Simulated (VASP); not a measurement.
# BaPm3: single point with PBE

The system is BaPm3.

```
Pm Ba
1.0
    -2.70878    2.70878    5.23353
     2.70878   -2.70878    5.23353
     2.70878    2.70878   -5.23353
Pm Ba
3 1
Direct
  0.50000 0.50000 0.00000
  0.25000 0.75000 0.50000
  0.75000 0.25000 0.50000
  0.00000 0.00000 0.00000
```

The cell comes from a database or a generator and needn't be the stable form of this composition.

```json
{
 "Program": "VASP 6.6.1",
 "Task": "single point",
 "Functional": "PBE",
 "Potentials or basis": "VASP PAW PBE potentials, release 64 (Pm, Ba_sv)",
 "Cutoff": "520 eV",
 "k mesh": "7 × 7 × 7",
 "Occupations": "fermi-dirac, width 0.05 eV",
 "Spin": "collinear spin, ferromagnetic start",
 "Starting moments": "[4.0, 4.0, 4.0, 0.0] μB"
}
```

The pressure is 1.7 GPa. The band gap on the k mesh is none (metal or under the smearing width), the net moment is 16.75 μB per cell and the site moments are Pm +4.67, +4.68; Ba +0.19 μB. The valence electrons inside the program's atomic spheres are Pm 12.40, 12.41; Ba 8.09.

Stress tensor (GPa, compression positive):
```
1.67 0.00 0.00
0.00 1.67 0.00
0.00 0.00 1.80
```

Levels at points of the mesh, in eV from the Fermi level:
Spin up:
| k point | band 32 | band 33 | band 34 | band 35 | band 36 | band 37 | band 38 | band 39 | band 40 |
| --- | --- | --- | --- | --- | --- | --- | --- | --- | --- |
| (0.00, 0.00, 0.00) | -0.16 | -0.10 | -0.10 | -0.02 | -0.02 | 0.00 | 0.16 | 0.22 | 0.31 |
Spin down:
```tsv
k point	band 17	band 18	band 19	band 20	band 21	band 22
(0.00, 0.00, 0.00)	-3.01	-1.13	-0.15	-0.08	0.29	1.33
```

It took 48 min on 1 thread of AMD EPYC 9R45 96-Core Processor (Zen 5) (shared host), peak memory 0.64 GiB.

Caveat: the magnetic or orbital state may not be the lowest; spin-orbit coupling is left out, which moves the levels of the heavy elements; without U or exact exchange the f levels are misplaced, which can close gaps and shift moments and volumes. The state reached can hang on the start; a lower one may exist.

Refining the calculation:

The output of the VASP run above holds a warning:

```
Your highest band is occupied at some k-points! Unless you are
performing a calculation for an insulator or semiconductor, without
unoccupied bands, you have included TOO FEW BANDS!! Please increase
the parameter NBANDS in file INCAR to ensure that the highest band
is unoccupied at all k-points. It is always recommended to include
a few unoccupied bands to accelerate the convergence of
molecular-dynamics runs (even for insulators or semiconductors),
since the presence of unoccupied bands improves wavefunction
prediction and helps to suppress 'band-crossings'.
```

With 40 bands the highest one wasn't always empty. A run without an empty band can't tell whether further states should be occupied, and if they should, its results are off.

The run was repeated with this line in the INCAR, and nothing else changed:

```
NBANDS = 56
```

The warning no longer appears.

|  | first run | second run |
| --- | --- | --- |
| energy per atom, σ → 0 (eV) | -6.1095 | -6.0934 |
| pressure (GPa) | 1.72 | 1.66 |
| size of the cell's net moment (μB) | 16.75 | 16.83 |

With the change the energy per atom rises by 0.0161 eV and the net moment rises by 0.08 μB. The second run ends at a higher free energy than the first, so it may have settled in another state. The other settings and the input cell are as before, and weren't tested.

Both runs used VASP 6.6.1, the later one in a build with local bug fixes that don't change this comparison. The second took 51 min on one core of an Intel Xeon Platinum 8375C, on a shared host.

The run was launched with:

```sh
cat potpaw_PBE.64/Pm/POTCAR potpaw_PBE.64/Ba_sv/POTCAR > POTCAR
mpirun -np 1 vasp_std > vasp.out
```
